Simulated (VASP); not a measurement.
# Ru (a cell with a defect) in VASP: single point with PBE

Aim: the single point of Ru (a cell with a defect) with PBE.

All numbers are computed with VASP 6.6.1; they aren't measurements. Logs are shortened: lines on timing, memory, paths and dates and some standing lists are left out, and cuts for length are marked.

### Step 1. The cell of the first run

The cell holds a defect, 15 atoms: a = 5.483 Å, b = 5.483 Å, c = 8.709 Å, α = 90.00°, β = 90.00°, γ = 120.00°.

### Step 2. Single point, PBE

INCAR reads:

```
SYSTEM = Ru
  PREC = Accurate
  ENCUT = 400
  EDIFF = 1E-6
  ISMEAR = -1
  SIGMA = 0.5
  LREAL = .False.
  LASPH = .True.
  NELM = 120
  ALGO = Normal
  ISIF = 2
  LWAVE = .False.
  LCHARG = .False.
  GGA = PE
  NBANDS = 118
  GGA_COMPAT = .False.
```

KPOINTS reads:

```
Automatic mesh
0
Gamma
  4 4 2
  0 0 0
```

POSCAR reads:

```
Ru
1.0
    5.4830553700      0.0000000600      0.0000000000
   -2.7415277300      4.7484652100      0.0000000000
    0.0000000000      0.0000000000      8.7086425000
Ru
15
Direct
    0.1689591022      0.3323311681      0.1256152150
    0.3300072187      0.1577174828      0.3782684844
    0.3300210535      0.1577987722      0.8729809497
    0.1667203132      0.8312517446      0.1255609011
    0.3299403153      0.6679724585      0.3782482746
    0.1698340025      1.3327000852      0.6255957803
    0.3299755379      0.6679973086      0.8729443194
    0.6656575912      0.3323633827      0.1256229085
    0.8334136394      0.1645561072      0.3769223504
    0.6653183312      0.3329564165      0.6255996845
    0.8334172357      0.1646070710      0.8742650763
    0.6655408789      0.8289533114      0.1255989094
    0.8402086721      0.6679810864      0.3782574609
    0.6650271127      0.8281147247      0.6255876275
    0.8401778434      0.6680204675      0.8729471901
```

Potentials or basis: VASP PAW PBE potentials, release 64 (Ru_pv).

The run is started by

```bash
> cat potpaw_PBE.64/Ru_pv/POTCAR > POTCAR
> mpirun -np 1 vasp_std > vasp.out
```

OUTCAR:

```text
SYSTEM = Ru
   PREC = Accurate
   ENCUT = 400
   EDIFF = 1E-6
   ISMEAR = -1
   LREAL = .False.
   LASPH = .True.
   NELM = 120
   ISIF = 2
   GGA = PE

 ion  position               nearest neighbor table
   1  0.169  0.332  0.126-   9 2.71  11 2.71   3 2.72   5 2.72   2 2.72   7 2.72  12 2.72   8 2.72
                             4 2.74   4 2.74   8 2.76  12 2.76
   2  0.330  0.158  0.378-   6 2.68  10 2.68   5 2.69  13 2.69   4 2.69   8 2.72   1 2.72   9 2.74
                             9 2.74  13 2.80   5 2.80
   3  0.330  0.158  0.873-   6 2.68  10 2.68   7 2.69  15 2.69   4 2.69   1 2.72   8 2.72  11 2.74
                            11 2.74  15 2.80   7 2.80
   4  0.167  0.831  0.126-   3 2.69   7 2.69  15 2.69   5 2.69   2 2.69  13 2.69   1 2.74  12 2.74
                             8 2.74   8 2.74  12 2.74   1 2.74
   5  0.330  0.668  0.378-  14 2.68   6 2.68   2 2.69  13 2.69   4 2.69   1 2.72  12 2.72   9 2.74
                             9 2.74  13 2.80   2 2.80
   6  0.170  0.333  0.626-   2 2.68   3 2.68   5 2.68   7 2.68  11 2.69   9 2.69  14 2.72  10 2.72
                            10 2.77  14 2.77
   7  0.330  0.668  0.873-  14 2.68   6 2.68   3 2.69  15 2.69   4 2.69  12 2.72   1 2.72  11 2.74
                            11 2.74  15 2.80   3 2.80
   8  0.666  0.332  0.126-   9 2.71  11 2.71  13 2.72   3 2.72   2 2.72  15 2.72  12 2.72   1 2.72
                             4 2.74   4 2.74   1 2.76  12 2.76
   9  0.833  0.165  0.377-   6 2.69  14 2.69  10 2.69   8 2.71   1 2.71  12 2.71   5 2.74  13 2.74
                             2 2.74   2 2.74  13 2.74   5 2.74
  10  0.665  0.333  0.626-  13 2.68  15 2.68   2 2.68   3 2.68  11 2.69   9 2.69  14 2.72   6 2.72
                             6 2.77  14 2.77
  11  0.833  0.165  0.874-   6 2.69  10 2.69  14 2.69   8 2.71   1 2.71  12 2.71  15 2.74   7 2.74
                             3 2.74   3 2.74   7 2.74  15 2.74
  12  0.666  0.829  0.126-   9 2.71  11 2.71  15 2.72   7 2.72   5 2.72  13 2.72   1 2.72   8 2.72
                             4 2.74   4 2.74   8 2.76   1 2.76
  13  0.840  0.668  0.378-  10 2.68  14 2.68   5 2.69   2 2.69   4 2.69   8 2.72  12 2.72   9 2.74
                             9 2.74   2 2.80   5 2.80
  14  0.665  0.828  0.626-   5 2.68   7 2.68  13 2.68  15 2.68   9 2.69  11 2.69   6 2.72  10 2.72
                            10 2.77   6 2.77
  15  0.840  0.668  0.873-  10 2.68  14 2.68   7 2.69   3 2.69   4 2.69  12 2.72   8 2.72  11 2.74
                            11 2.74   3 2.80   7 2.80

  LATTYP: Found a hexagonal cell.
 ALAT       =     5.4830553700
 C/A-ratio  =     1.5882827935

  Lattice vectors:

 A1 = (   5.4830553700,   0.0000000600,   0.0000000000)
 A2 = (  -2.7415277300,   4.7484652100,   0.0000000000)
 A3 = (   0.0000000000,   0.0000000000,   8.7086425000)

Analysis of symmetry for initial positions (statically):
[... 167 lines left out ...]
  volume/ion in A,a.u.               =      15.12       102.01
  Fermi-wavevector in a.u.,A,eV,Ry     =   1.595778  3.015583 34.647337  2.546507
  Thomas-Fermi vector in A             =   2.693644
   LORBIT       =      0    0 simple, 1 ext, 2 COOP (PROOUT), +10 PAW based schemes
   GGA     = PE    functional components
   LHFCALC =     F    Hartree Fock is set to
   AEXX    =    0.0000 exact exchange contribution
   IVDW    =     0    specifies the selected vdW correction
   LEPSILON=     F    determine dielectric tensor
   LRPA    =     F    only Hartree local field effects (RPA)
 non-spin polarized calculation
  energy-cutoff  :      400.00
  volume of cell :      226.74
 maximum number of plane-waves:      4145
   NGX = 17   NGY = 17   NGZ = 29

 number of electron     209.9999986 magnetization

 Free energy of the ion-electron system (eV)
  ---------------------------------------------------
  ext. energy  EPLUGINS =         0.00000000
  ---------------------------------------------------
  free energy    TOTEN  =      -142.09777988 eV

  energy without entropy =     -128.40426274  energy(sigma->0) =     -135.25102131

 E-fermi :  11.0686     XC(G=0): -13.3714

 val. band max:       11.0535649346   @ k =   0.0000   0.2500   0.5000
 cond. band min:      11.0703070111   @ k =  -0.2500   0.5000   0.0000
 fundamental gap:      0.0167420766
 Fermi energy:        11.0686298690

 k-point     1 :       0.0000    0.0000    0.0000
  band No.  band energies     occupation
      1     -32.3401      2.00000
      2     -32.2895      2.00000
      3     -32.2750      2.00000
      4     -32.2747      2.00000
      5     -32.2593      2.00000
      6     -32.2589      2.00000
[... 2389 lines left out ...]
    116      11.8758      0.33199
    117      11.9803      0.27809
 [bands above 117 left out]

------------------------ aborting loop because EDIFF is reached ----------------------------------------

  FORCE on cell =-STRESS in cart. coord.  units (eV):
  Direction    XX          YY          ZZ          XY          YZ          ZX
  --------------------------------------------------------------------------------------
  -------------------------------------------------------------------------------------
  Total       -8.0092211     -8.0254968    -11.3780795      0.0202080      0.0036344     -0.0067010
  in kB      -56.5945368    -56.7095432    -80.3994705      0.1427933      0.0256814     -0.0473503
  external PRESSURE =     -64.5678502 kB  Pullay stress =       0.0000000 kB

 VOLUME and BASIS-vectors are now :
 -----------------------------------------------------------------------------
  energy-cutoff  :      400.00
  volume of cell :      226.74
      direct lattice vectors                 reciprocal lattice vectors
     5.483055370  0.000000060  0.000000000     0.182380065  0.105297182  0.000000000
    -2.741527730  4.748465210  0.000000000    -0.000000002  0.210594360  0.000000000
     0.000000000  0.000000000  8.708642500     0.000000000  0.000000000  0.114828459

 POSITION                                       TOTAL-FORCE (eV/Angst)
 -----------------------------------------------------------------------------------
      0.01532      1.57806      1.09394        -0.016687     -0.010183     -0.000215
      1.37706      0.74892      3.29420        -0.001784      0.005139     -0.003823
      1.37691      0.74930      7.60248        -0.001106      0.003666      0.001185
     -1.36476      3.94717      1.09346         0.002473      0.000173      0.003341
     -0.02218      3.17184      3.29403         0.003180     -0.002389     -0.003400
      0.01910      1.57981      5.44809        -0.013498     -0.010558      0.000106
     -0.02206      3.17196      7.60216         0.002305     -0.003193      0.003421
      2.73865      1.57822      1.09400         0.018319     -0.008598     -0.000755
      4.11852      0.78139      3.28248        -0.001837     -0.001838      0.012456
      2.73517      1.58103      5.44812         0.012453     -0.009587     -0.000328
      4.11840      0.78163      7.61366        -0.001191     -0.002143     -0.012050
      1.37660      3.93626      1.09380         0.002868      0.021768      0.000049
      2.77562      3.17189      3.29411        -0.005006     -0.000890     -0.002714
      1.37608      3.93227      5.44802         0.003340      0.020025      0.000415
      2.77535      3.17207      7.60218        -0.003830     -0.001393      0.002312
 -----------------------------------------------------------------------------------
    total drift:                                0.000585     -0.000965      0.000151

  FREE ENERGIE OF THE ION-ELECTRON SYSTEM (eV)
  ---------------------------------------------------
  free  energy   TOTEN  =      -142.0977798764 eV

  energy  without entropy=     -128.4042627449  energy(sigma->0) =     -135.25102131
```

It took 31 min on 1 thread of Intel Xeon Platinum 8259CL at 2.50GHz (Skylake/Cascade Lake), shared host; peak memory 0.42 GiB.

Results:

```yaml
Free_energy: -142.0978 eV
Pressure: -6.5 GPa
Largest_force: 0.022 eV/Å
Band_gap_on_the_k_mesh: zero (band 105 reaches 11.90 eV, above the bottom of band 106 at 10.81 eV)
```

Forces in eV/Å, atoms in the order of the input:
```
Ru  -0.017 -0.010  0.000
Ru  -0.002  0.005 -0.004
Ru  -0.001  0.004  0.001
Ru   0.002  0.000  0.003
Ru   0.003 -0.002 -0.003
Ru  -0.013 -0.011  0.000
Ru   0.002 -0.003  0.003
Ru   0.018 -0.009 -0.001
Ru  -0.002 -0.002  0.012
Ru   0.012 -0.010  0.000
Ru  -0.001 -0.002 -0.012
Ru   0.003  0.022  0.000
Ru  -0.005 -0.001 -0.003
Ru   0.003  0.020  0.000
Ru  -0.004 -0.001  0.002
```

Caveat: the k points lie up to 0.36 Å⁻¹ apart.

The «fundamental gap» in VASP's log is the distance between the sampled levels on either side of the Fermi energy, which even a metal has on a finite mesh.

A closer look at the VASP input:

There is a warning in the output of the VASP run above:

```
Your highest band is occupied at some k-points! Unless you are
performing a calculation for an insulator or semiconductor, without
unoccupied bands, you have included TOO FEW BANDS!! Please increase
the parameter NBANDS in file INCAR to ensure that the highest band
is unoccupied at all k-points. It is always recommended to include
a few unoccupied bands to accelerate the convergence of
molecular-dynamics runs (even for insulators or semiconductors),
since the presence of unoccupied bands improves wavefunction
prediction and helps to suppress 'band-crossings'.
```

With 118 bands the highest one wasn't always empty. A run without an empty band can't tell whether further states should be occupied, and if they should, its results are off.

So the calculation was run again with this line in the INCAR, and nothing else changed:

```
NBANDS = 166
```

The warning no longer appears.

|  | first run | second run |
| --- | --- | --- |
| energy per atom, σ → 0 (eV) | -9.0167 | -8.9927 |
| pressure (GPa) | -6.46 | -5.29 |
| largest force on an atom (eV/Å) | 0.022 | 0.005 |

With the change the energy per atom rises by 0.0240 eV and the pressure rises by 1.17 GPa. As far as this setting goes, the second run's values are the better ones. The other settings and the input cell are as before, and weren't tested.

Both runs used VASP 6.6.1, the later one in a build with local bug fixes that don't change this comparison. The second took 8.4 min on one core of an Intel Xeon 6975P-C, on a shared host.
